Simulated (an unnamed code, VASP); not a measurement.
# SnGeSe2S2: VASP beside the unnamed code, part 2 of 2

One calculation is typed for both programs; each brings its own data sets. How far apart do they land? The cell is taken from a series of runs on this material, whose earlier steps may have relaxed, scaled, displaced or heated it; both programs get it as it stands.

VASP 6.6.1 and the unnamed code.

So far: The starting structure; VASP: G0W0 gap, HSE06.

## Step 3: unnamed code: G0W0 gap, HSE06

Level of this step: the unnamed code beside VASP: G0W0 on Kohn-Sham DFT, plane waves, HSE06 (unnamed code).

The unnamed code runs on its PAW soft_1 files.

The same cell, functional and mesh now go to the unnamed code, which takes its cutoff from its data sets.

File input.yaml:

```yaml
crystal:
  lattice:
    - [3.5871182775, 0.0, 0.0]
    - [-1.7935591387, 3.1065355547, 0.0]
    - [0.0, 0.0, 40.5]
  atoms:
    - { symbol: Sn, position: [0.0, 0.0, 0.4301677019] }
    - { symbol: S, position: [0.3333333333, 0.6666666667, 0.4671937754] }
    - { symbol: S, position: [0.6666666667, 0.3333333333, 0.3933903824] }
    - { symbol: Ge, position: [0.6666666667, 0.3333333333, 0.5697525906] }
    - { symbol: Se, position: [0.3333333333, 0.6666666667, 0.6066096176] }
    - { symbol: Se, position: [0.0, 0.0, 0.5329402371] }
  periodic: [true, true, false]
kpoints:
  mp_grid: { grid: [3, 3, 1] }
hamiltonian:
  xc: hse06
  pseudopotentials: { kind: paw, paw: { folder: soft_1 } }
scf:
  occupations: { method: fixed }
gw:
  n_empty_bands: 384
  ecut_chi: 52
  qp_bands: [v2, c2]
  qp_kpoints: band_edges
  screening: { model: contour_deformation }
```

Command:

```sh
dft run input.yaml --threads 4 --pin off --max-ram 17510MiB --backend cpu --events-out ev --progress --plain --runs-dir out
```

Numbers of over 12 decimals in the logs are rounded to 6 here.

Output:

```text
exact exchange: scf.exx.singularity resolves to wigner_seitz, which cuts the screened interaction at the faces of the exchange supercell's Wigner-Seitz cell, so that each pair interacts once, at the shortest of its separations (the periodic images that this leaves out come, for a point-like exchange hole, to about 0.003 eV on a filled level). The cut falls within the interaction's reach, and what an exchange supercel [...]
Engine: dft, aarch64-unknown-linux-gnu
Pseudopotentials: kind: paw
Pseudopotential: Sn, paw, valence charge 14, recommended cutoff 420 eV (normal), soft_1/Sn.paw
Pseudopotential: S, paw, valence charge 6, recommended cutoff 420 eV (normal), soft_1/S.paw
Pseudopotential: Ge, paw, valence charge 14, recommended cutoff 420 eV (normal), soft_1/Ge.paw
Pseudopotential: Se, paw, valence charge 16, recommended cutoff 420 eV (normal), soft_1/Se.paw
Functional definition: HSE06
  parameter a = 0.25
  parameter omega = 0.11/bohr
  exchange = pbe_x - a*pbe_x_sr(omega) + a*exact_x_sr(omega)
  correlation = pbe_c
davidson cushion auto → on  (no smearing: the cushion is to keep the highest requested band from converging to the state above it; pin scf.eigensolver.cushion to override)
Crystal: 6 atoms, lattice volume = 451.312 Å³
Basis set: ecut = 420 eV, 8661 PW (Γ)
Bands: 44, of which v1, the nominal top of the filled ones, is band 36 counted from 1 (35 counted from 0)
Symmetry: 6 space group operations
Space group: P3m1 (ITA 156), of the structure as read, at distance tolerance 7.7e-5 Å
k-points: 3 of 9 (time reversal used)
Non-local potential: Sn, projectors of the file, l = 0: 2, l = 1: 2, l = 2: 2, l = 3: 1
Non-local potential: S, projectors of the file, l = 0: 2, l = 1: 2, l = 2: 1
Non-local potential: Ge, projectors of the file, l = 0: 2, l = 1: 2, l = 2: 3, l = 3: 1
Non-local potential: Se, projectors of the file, l = 0: 2, l = 1: 2, l = 2: 3, l = 3: 1
PAW form: soft (Blöchl's): semilocal exchange-correlation on the pseudo side does not see the compensation charge
PAW frozen core: Sn, regenerated for the run's functional, and the local potential with it (the file was generated under x = pbe(κ = 0.804, μ = 0.219515), c = pbe(β = 0.066725))
PAW frozen core: S, regenerated for the run's functional, and the local potential with it (the file was generated under x = pbe(κ = 0.804, μ = 0.219515), c = pbe(β = 0.066725))
PAW frozen core: Ge, regenerated for the run's functional, and the local potential with it (the file was generated under x = pbe(κ = 0.804, μ = 0.219515), c = pbe(β = 0.066725))
PAW frozen core: Se, regenerated for the run's functional, and the local potential with it (the file was generated under x = pbe(κ = 0.804, μ = 0.219515), c = pbe(β = 0.066725))
PAW one-centre angular grid: Sn, 590 points (default); XC on 64 Gauss nodes
PAW one-centre angular grid: S, 110 points (default); XC on 64 Gauss nodes
PAW one-centre angular grid: Ge, 590 points (default); XC on 64 Gauss nodes
PAW one-centre angular grid: Se, 590 points (default); XC on 64 Gauss nodes
Initial wavefunctions: pseudopotential atomic-orbital guess
Functional: x = pbe(κ = 0.804, μ = 0.219515), c = pbe(β = 0.066725), warm-up for x = pbe(κ = 0.804, μ = 0.219515) + 0.25 (exact − pbe) at short range (hse, ω = 0.207870 Å⁻¹), c = pbe(β = 0.066725); HSE06 as pw.x's `hse` composes it (authors' and Libxc's form: `xc: wpbeh`)
iter 1 solved again at ethr=3.84e-3 eV; its pass at ethr=1.00e-1 eV (dr2=2.76e0 eV) is discarded
SCF iter   1: F=—  HF=-23062.562649 eV  |F-HF|=—  |Δ(HF+E_count)|=         —  Δρ=2.17e-2  dr2=2.66e0  ethr=3.84e-3  ⟨swp⟩=5.0  Hψ=738  notcnv=0
preconditioner: auto → none  [insulator: Δε(μ)=0.972 eV  Ē_g=13.462 eV  n_scr=24 (ndim 8)  ℏωp=11.3 eV  f_vac=0.697]
SCF iter   2: F=—  HF=-23062.008638 eV  |F-HF|=—  |Δ(HF+E_count)|=   5.54e-1  Δρ=9.91e-3  dr2=7.54e-1  ethr=3.70e-3  ⟨swp⟩=4.0  Hψ=361  notcnv=0
[...]
SCF iter   6: F=—  HF=-23061.901954 eV  |F-HF|=—  |Δ(HF+E_count)|=   5.20e-3  Δρ=1.66e-3  dr2=5.60e-2  ethr=5.19e-5  ⟨swp⟩=4.7  Hψ=339  notcnv=0
SCF iter   7: F=—  HF=-23061.897570 eV  |F-HF|=—  |Δ(HF+E_count)|=   4.38e-3  Δρ=5.61e-4  dr2=2.65e-3  ethr=5.19e-5  ⟨swp⟩=4.0  Hψ=318  notcnv=0
SCF iter   8: F=—  HF=-23061.896937 eV  |F-HF|=—  |Δ(HF+E_count)|=   6.33e-4  Δρ=1.92e-4  dr2=9.71e-5  ethr=3.67e-6  ⟨swp⟩=4.0  Hψ=358  notcnv=0
SCF iter   9: F=-23061.896936 eV  HF=-23061.896963 eV  |F-HF|=2.67e-5  |Δ(HF+E_count)|=   2.54e-5  Δρ=1.06e-4  dr2=5.53e-5  ethr=1.35e-7  ⟨swp⟩=4.0  Hψ=413  notcnv=0
SCF 1 stopped early in 9 iterations: F = -23061.896936 eV  dr2 = 5.53e-5
  greatest PAW one-centre occupation: 1.000 electrons in one spin orbital (limit 2), on the Se atom at site 5 (counted from 0), in its partial waves of l = 2
Initial density: handed on by an earlier stage of this run
Initial wavefunctions: those handed on with the density
Functional: x = pbe(κ = 0.804, μ = 0.219515) + 0.25 (exact − pbe) at short range (hse, ω = 0.207870 Å⁻¹), c = pbe(β = 0.066725); HSE06 as pw.x's `hse` composes it (authors' and Libxc's form: `xc: wpbeh`)
[...]
SCF iter   5: F=—  HF=-23070.981226 eV  |F-HF|=—  |Δ(HF+E_count)|=   2.24e-2  Δρ=5.52e-4  dr2=9.10e-4  ethr=7.68e-7  ⟨swp⟩=5.3  Hψ=569  notcnv=0
SCF iter   6: F=—  HF=-23070.980949 eV  |F-HF|=—  |Δ(HF+E_count)|=   2.77e-4  Δρ=1.03e-4  dr2=1.21e-4  ethr=7.68e-7  ⟨swp⟩=3.0  Hψ=333  notcnv=0
SCF iter   7: F=—  HF=-23070.981395 eV  |F-HF|=—  |Δ(HF+E_count)|=   4.46e-4  Δρ=9.63e-5  dr2=9.08e-5  ethr=7.98e-8  ⟨swp⟩=5.0  Hψ=470  notcnv=0
SCF iter   8: F=-23070.981378 eV  HF=-23070.981380 eV  |F-HF|=1.59e-6  |Δ(HF+E_count)|=   1.52e-5  Δρ=2.86e-5  dr2=6.62e-6  ethr=7.98e-8  ⟨swp⟩=3.7  Hψ=319  notcnv=0
SCF 2 stopped early in 8 iterations: F = -23070.981378 eV  dr2 = 6.62e-6
hybrid outer 1: dexx = +2.642e-2 eV, tail = 2.00e-4 eV
Exchange kernel: α = 0.2500, screened, ω = 0.2079 Å⁻¹, Wigner–Seitz truncation, v(0) = 955.2300 eV·Å³, q-mesh 3×3×1, nearest image of the exchange supercell L = 10.76 Å, pair-density grid 18×18×180, without the augmentation charges, whose exchange is taken in its separable form by FFT convolution over the k-point mesh (sized by the pseudopotential files, 24×24×288 at the most), smooth part of the exact exchange by density-matrix convolution
Frozen-core exchange: fock
SCF iter   1: F=—  HF=-23070.981490 eV  |F-HF|=—  |Δ(HF+E_count)|=         —  Δρ=3.46e-5  dr2=5.05e-6  ethr=1.39e-6  ⟨swp⟩=3.0  Hψ=297  notcnv=0
preconditioner: auto → none  [insulator: Δε(μ)=1.476 eV  Ē_g=11.239 eV  n_scr=24 (ndim 8)  ℏωp=9.9 eV  f_vac=0.701]
SCF iter   2: F=—  HF=-23070.981493 eV  |F-HF|=—  |Δ(HF+E_count)|=   3.13e-6  Δρ=1.65e-5  dr2=1.63e-6  ethr=6.69e-9  ⟨swp⟩=5.0  Hψ=509  notcnv=0
SCF iter   3: F=—  HF=-23070.981493 eV  |F-HF|=—  |Δ(HF+E_count)|=   4.14e-7  Δρ=7.87e-6  dr2=4.28e-7  ethr=1.95e-9  ⟨swp⟩=3.0  Hψ=338  notcnv=0
SCF iter   4: F=-23070.981494 eV  HF=-23070.981494 eV  |F-HF|=7.97e-8  |Δ(HF+E_count)|=   1.51e-6  Δρ=3.53e-6  dr2=8.84e-8  ethr=2.97e-10  ⟨swp⟩=6.3  Hψ=473  notcnv=0
SCF 3 converged in 4 iterations: F = -23070.981494 eV  dr2 = 8.84e-8
hybrid outer 2: dexx = +1.902e-6 eV, tail = 2.85e-7 eV, Δε = 3.58e-3 eV (about 2.55e-4 eV left of the loop's levels)
NSCF: frozen V_eff on 3 k-points
Exchange-term sweep: 0 of 3 (spin, k) points
Exchange-term sweep: 1 of 3 (spin, k) points
Exchange-term sweep: 2 of 3 (spin, k) points
Exchange-term sweep: 3 of 3 (spin, k) points
G₀W₀ screening: q 1/3
[... further progress lines ...]
NSCF: frozen V_eff on 1 k-points
hybrid SCF converged: 2 outer / 12 inner (+9 warm-up), last move |dexx| = 1.90e-6 eV, tail = 2.85e-7 eV
Stability not checked: this state was not tested for a lower state beside it, because the functional holds exact exchange (a hybrid, or Hartree-Fock), whose exchange loop this test does not read (fock_operator; see scf.lower_state_search)
Free energy (F): -23070.981494 eV
Frozen-core exchange: fock
Harris-Foulkes:  -23070.981494 eV  (|F-HF|=7.97e-8)
Internal energy: -23070.981494 eV  (E = F + TS)
E sigma→0 (E₀):  -23070.981494 eV
Fermi energy:    -6.173517 eV
--- Per-component energies (eV) ---
  E_band       = -2173.254066
  E_kinetic    = 695.356075
  E_local      = -291370.298130  (includes V_loc(G=0)·N_el)
  E_nonlocal   = -279.961626
  E_hartree    = 145235.997995
  E_xc         = -439.107285
  E_vxc        = -395.050899  (∫ρ·V_xc dr)
  E_exx        = -250.492689  (= α·E_x^exact, valence–valence)
  E_paw        = -11726.779532  (= ΣΔE_a)
  E_vpaw       = -794.323453  (= ΣTr[D̂ρ^β])
  E_aug_tail   = -0.000466  (compensation charges beyond the density's cutoff)
  E_ewald      = 135066.739296
  E_core_change = -2.435131  (= ΣΔE_core)
  E_smearing   = -0.000000  (= −TS)
  E_closure    = -0.000000  (closes the sum)
  Σ components = -23070.981494   (vs F -23070.981494, Δ=-1.46e-11)
--- Band table (eV) ---
  k-point 0: bands = [... 32 lower, -6.7275, -6.7275, -6.1735, -6.1735, -3.9456, -3.0140, -2.2659, -1.8141]
  k-point 1: bands = [... 32 lower, -8.0435, -7.5274, -6.9548, -6.3412, -4.6975, -4.1736, -1.2926, -0.8123]
  k-point 2: bands = [... 32 lower, -8.4218, -8.2110, -7.3919, -7.0409, -4.0582, -3.5607, -0.5375, -0.3206]
  the weakly bound empty levels are not read free of the cell's end (exact_exchange)
  guard bands above this table: 4 of the run's 44 bands. The solve was not asked for them (output.publish_guard_bands: true or output.eigenvalues: true publishes all)
--- G₀W₀: contour deformation, 6 samples at zero and on the imaginary axis and 1 off it, 9 q-points, 384 empty bands' worth ---
  eigenvalues of the whole cell's RPA ε∞ on this k-mesh (on a slab, of 1 + 4πα/V) = 1.2379, 4.9716, 4.9716; static W/v taken at q = 0 is 0.332389
  bands read: the sum over 420 bands ends inside a degenerate multiplet in 1 slot, whose members it reads at an even weight; the widest, k=0: bands 420 to 421 (counted from 1) at 1/2 each
  gw.qp_kpoints: band_edges: 2 of 3 stored k-points solved, in 1 pass; an edge of the gap read off the rows below is read off those points alone
    valence top: of the k-points left out ik 2 came nearest to being solved in a further pass, in band 36 (counted from 1, as in the quasiparticle table): it holds the edge there only if its correction is more favourable than any solved in that band by at least 0.852 eV; those differ by 0.015 eV
    conduction bottom: of the k-points left out ik 2 came nearest to being solved in a further pass, in band 37 (counted from 1, as in the quasiparticle table): it holds the edge there only if its correction is more favourable than any solved in that band by at least 0.628 eV; those differ by 0.011 eV
    ik  band        ε_KS         Σx   Σc(E_QP)       V_xc       Z   E_QP_lin       E_QP  E_QP is
     0    35     -6.1735   -18.0017     2.0814   -16.2313  0.7434    -5.8649    -5.8625  root
     0    36     -6.1735   -18.0017     2.0814   -16.2313  0.7434    -5.8649    -5.8625  root
     0    37     -3.9456   -11.3531    -3.3610   -15.0288  0.7742    -3.6280    -3.6309  root
     0    38     -3.0140   -11.0470    -3.6564   -15.1867  0.7638    -2.5178    -2.5307  root
     1    35     -6.9548   -17.0336     2.0221   -15.3610  0.7466    -6.6086    -6.6053  root
     1    36     -6.3412   -17.7684     2.0696   -16.0246  0.7426    -6.0181    -6.0153  root
     1    37     -4.6975   -10.5746    -3.0782   -13.9785  0.7686    -4.3696    -4.3717  root
     1    38     -4.1736   -10.2115    -3.3999   -14.0377  0.7680    -3.7424    -3.7473  root
```

Run time: 8.4 min. Hardware: 4 threads of Arm Neoverse N1, shared host; peak memory 3.4 GiB.

## Step 4: Differences

Known differences besides the potentials themselves: exact exchange at q = 0 is treated differently, which shows on coarse meshes; VASP keeps PBE cores, the unnamed code makes them for the functional; fixed occupations in the unnamed code, narrow Gaussian smearing in VASP; the unnamed code cuts the interaction across the vacuum, VASP repeats the sheet without a dipole correction; the data sets hold 72 valence electrons in the unnamed code (on its PAW soft_1 files) and 52 in VASP; the cutoff is 420 eV in the unnamed code and 400 eV in VASP; the unnamed code integrates over frequency by contour deformation, VASP on a grid of NOMEGA points; the unnamed code's G0W0 levels solve the quasiparticle equation, VASP's are linearised. Total energies have different zeros and are not compared.

Compared:

| quantity | unnamed code | VASP | difference |
| --- | --- | --- | --- |
| G0W0 gap on the mesh (eV) | 1.49 | 1.61 | -0.12 |
| Kohn-Sham gap under it (eV) | 1.48 | 1.51 | -0.03 |

Where the cell holds vacuum, a pressure given here is an average over it and none of the material.

## Step 5: Results

* difference in G0W0 gap on the mesh (G0W0 gap, HSE06): -0.12 eV

What this shows: The difference in G0W0 gap on the mesh is -0.12 eV (G0W0 gap, HSE06). The data sets hold unlike numbers of valence electrons (72 in the unnamed code and 52 in VASP), so part of the differences may come from the potentials. Such differences can come from data sets, numerical settings and the points named under the comparisons, not from the functional's error against experiment.

## Correction: the frequency grid was too coarse

The main run discussed here is from an earlier part, so its input isn't shown above.

VASP gave no warning about it, but the frequency grid of VASP's G0W0 run is coarse. The input set NOMEGA = 64 and nothing else about the grid, which reaches 118 eV with a spacing of 0.54 eV near 10 eV. A coarse grid also brings a wide broadening, because the default CSHIFT goes as OMEGAMAX/NOMEGA, and that shifts the quasiparticle levels.

The rerun takes more frequencies, sets the end of the grid's dense part (OMEGAMAX), and fixes CSHIFT so that grid and broadening can be tested one at a time. After a fresh ground state and empty bands, the GW step runs with these changes:

```diff
-NOMEGA = 64
+NOMEGA = 384
+MAXMEM = 1400
+OMEGAMAX = 30
+CSHIFT = 0.2
```

MAXMEM only caps each rank's memory. Started by `mpirun -np 10 vasp_std`, it gives these band edges in OUTCAR:

```text
 k-point   1 :       0.0000    0.0000    0.0000
  band No.  KS-energies  QP-energies   sigma(KS)   V_xc(KS)     V^pw_x(r,r')   Z            occupation Imag(sigma)
    ...
     26      -3.3251      -2.9196     -12.6164     -13.0956     -14.8821       0.8462       2.0000       0.0043
    ...
 k-point   2 :       0.3333    0.0000    0.0000
  band No.  KS-energies  QP-energies   sigma(KS)   V_xc(KS)     V^pw_x(r,r')   Z            occupation Imag(sigma)
    ...
     27      -1.8165      -1.3749     -10.6077     -11.1144      -7.6595       0.8716       0.0000      -0.0093
```

One finer run alone wouldn't show convergence, so it is part of a series:

| run | NOMEGA | OMEGAMAX (eV) | CSHIFT (eV) | spacing near 10 eV (eV) | gap (eV) |
| --- | --- | --- | --- | --- | --- |
| first run | 64 | default | default | 0.54 | 1.608 |
| the same again | 64 | default | default | 0.54 | 1.608 |
| test | 192 | 30 | 0.4 | 0.28 | 1.601 |
| test | 192 | 30 | 0.2 | 0.28 | 1.540 |
| rerun | 384 | 30 | 0.2 | 0.14 | 1.545 |
| test | 384 | 30 | 0.1 | 0.14 | 1.522 |

Doubling the grid from 192 to 384 points moves the gap by 5 meV. Halving the broadening from 0.4 to 0.2 eV moves it by 61 meV, and halving it again by 23 meV. The rerun is thus converged in the frequency integration to about 0.06 eV. The first run was on 1 × NVIDIA H100 80GB HBM3 (shared with other runs) with 1 MPI rank × 4 threads of AMD EPYC 7R13 (Zen 3), shared host. The new runs used another build of VASP 6.6.1, on 10 MPI ranks of AMD EPYC (Zen 3) in a virtual machine, shared host.

The quasiparticle gap on this mesh is 1.54 eV, not 1.61 eV: the first grid put it 0.06 eV (4 %) too high. The GW correction to the starting gap is +0.04 eV in place of +0.10 eV. Any other number that rests on VASP's first quasiparticle levels is still that of the coarse grid. Convergence in the bands, the response cutoff and the k mesh is a separate matter, which this test doesn't settle.

Beside the unnamed code, whose run is unchanged:

| quantity (eV) | unnamed code | VASP, first | VASP, rerun | difference, first | difference, rerun |
| --- | --- | --- | --- | --- | --- |
| G0W0 gap | 1.49 | 1.61 | 1.54 | -0.12 | -0.05 |

The two programs' G0W0 gaps were 0.12 eV apart, and now are 0.05 eV apart. Most of the first difference came from VASP's frequency grid.

[Lines on the potential files, build, host, timing and source positions are cut from VASP's logs without a mark.]

[Logs are printed without paths, hosts, clocks, repeated set-up lines and the standing remarks that a program may print on its own settings, such as how far it seeks lower states.]

[Hosts, paths, dates, database ids (printed as entryN), source tags and the programs' standing remarks are cut or masked in the printed files.]
